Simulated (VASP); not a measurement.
Wanted: the native input for a VASP 6.6.1 run.

```yaml
Task: G0W0 quasiparticle levels
Functional: PBE
Potentials_or_basis: VASP PAW PBE potentials, release 64 (Ti_sv_GW, O_GW)
Cutoff: 500 eV
k_mesh: 4 × 4 × 4
Occupations: gaussian, width 0.01 eV
Spin: no spin polarisation
Dipole_correction: no
GW_scheme: G0W0
GW_iterations: 1
Cutoff_of_the_response_function: 80
Frequency_points: 48
Empty_bands: 60
Further_INCAR_settings: ALGO = EVGW0; EDIFF = 1e-08; NBANDS = 72
```

Crystal: TiO2.

```
Ti O
1.0
     0.00000    2.39683    2.39683
     2.39683    0.00000    2.39683
     2.39683    2.39683    0.00000
Ti O
1 2
Direct
  0.00000 0.00000 0.00000
  0.25000 0.25000 0.25000
  0.75000 0.75000 0.75000
```

The input as run:

POSCAR

```
TiO2
1.0
    0.0000000000      2.3968272579      2.3968272579
    2.3968272579      0.0000000000      2.3968272579
    2.3968272579      2.3968272579      0.0000000000
Ti O
1 2
Direct
    0.0000000000      0.0000000000      0.0000000000
    0.2500000000      0.2500000000      0.2500000000
    0.7500000000      0.7500000000      0.7500000000
```

INCAR.step1

```
SYSTEM = TiO2
PREC     = Accurate       ! precision mode
ENCUT    = 500            ! plane-wave cutoff, eV
EDIFF    = 1E-8           ! SCF threshold, eV
ISMEAR   = 0              ! smearing method
SIGMA    = 0.01           ! smearing width, eV
LREAL    = .False.        ! projectors in reciprocal space
LASPH    = .True.         ! aspherical terms in the spheres
NELM     = 60             ! most SCF steps
ALGO     = Normal         ! electronic algorithm
LWAVE    = .True.         ! write WAVECAR
LCHARG   = .False.        ! write CHGCAR
GGA      = PE             ! functional
```

INCAR.step2

```
SYSTEM = TiO2
PREC     = Accurate       ! precision mode
ENCUT    = 500            ! plane-wave cutoff, eV
EDIFF    = 1E-8           ! SCF threshold, eV
ISMEAR   = 0              ! smearing method
SIGMA    = 0.01           ! smearing width, eV
LREAL    = .False.        ! projectors in reciprocal space
LASPH    = .True.         ! aspherical terms in the spheres
NELM     = 1              ! most SCF steps
ALGO     = Exact          ! electronic algorithm
LWAVE    = .True.         ! write WAVECAR
LCHARG   = .False.        ! write CHGCAR
GGA      = PE             ! functional
NBANDS   = 72             ! bands
LOPTICS  = .True.         ! frequency-dependent dielectric function
ISTART   = 1
```

INCAR.step3

```
SYSTEM = TiO2
PREC     = Accurate       ! precision mode
ENCUT    = 500            ! plane-wave cutoff, eV
EDIFF    = 1E-8           ! SCF threshold, eV
ISMEAR   = 0              ! smearing method
SIGMA    = 0.01           ! smearing width, eV
LREAL    = .False.        ! projectors in reciprocal space
LASPH    = .True.         ! aspherical terms in the spheres
ALGO     = EVGW0          ! electronic algorithm
LWAVE    = .False.        ! write WAVECAR
LCHARG   = .False.        ! write CHGCAR
GGA      = PE             ! functional
NELMGW   = 1            
NBANDS   = 72             ! bands
ENCUTGW  = 80.0           ! cutoff of the response function
NOMEGA   = 48             ! frequency points
PRECFOCK = Fast         
ISTART   = 1            
NBANDSGW = 20
```

KPOINTS

```
regular mesh
0
Gamma
  4 4 4
  0 0 0
```

Potentials or basis: VASP PAW PBE potentials, release 64 (Ti_sv_GW, O_GW).

Launch:

```sh
$ cat potpaw_PBE.64/Ti_sv_GW/POTCAR potpaw_PBE.64/O_GW/POTCAR > POTCAR
$ cp INCAR.step1 INCAR
$ mpirun -np 1 vasp_std > vasp.out
$ cp INCAR.step2 INCAR
$ mpirun -np 1 vasp_std > vasp.out
$ cp INCAR.step3 INCAR
$ mpirun -np 1 vasp_std > vasp.out
```

It gave:

The band gap on the k mesh, mean-field level is 1.14 eV, indirect (least direct gap 1.85 eV). The quasiparticle gap is 2.50 eV and the least direct quasiparticle gap is 3.23 eV.

Caveat: the k points lie up to 0.57 Å⁻¹ apart; screening cutoff and mesh are small and nothing is extrapolated, so the quasiparticle values aren't converged.

Wall time 2.8 min on 1 thread of Intel(R) Xeon(R) Platinum 8259CL CPU @ 2.50GHz (Skylake/Cascade Lake) (shared host), peak memory 0.25 GiB.

Checking the settings:

There is a warning in the output of the VASP run above:

```
Automatic setting of frequency mesh for GW failed. Frequency mesh
properly not suitable for determining QP energies. Consider
increasing number of kpoints.
```

The frequency grid, with NOMEGA = 48 and OMEGAMAX left to VASP, is too coarse for a Kohn–Sham gap of 1.14 eV. The warning speaks of k-points, but it appears when OMEGAMAX/NOMEGA is more than about half the Kohn–Sham gap, and a denser frequency grid ends it on the same k mesh.

The run was repeated with these lines in the INCAR, all else as before:

```
NOMEGA = 96
OMEGAMAX = 30
```

The warning no longer appears. A third run, with NOMEGA = 192, tests whether that is enough.

|  | first run | second run | third run |
| --- | --- | --- | --- |
| quasiparticle gap (eV) | 2.50 | 2.29 | 2.24 |
| least direct quasiparticle gap (eV) | 3.23 | 2.97 | 2.93 |

The coarse grid made the gap 0.21 eV wider than the second run's. Refining further moves it by only 0.05 eV, so about 2.24 eV is the value to keep from these settings. The k mesh, the bands and the response cutoff are unchanged, so this says nothing about their convergence.

All runs used VASP 6.6.1, the later ones in a build with local bug fixes that don't change this comparison. The second took 90 s on one core of an Intel Xeon 6975P-C, on a shared host.
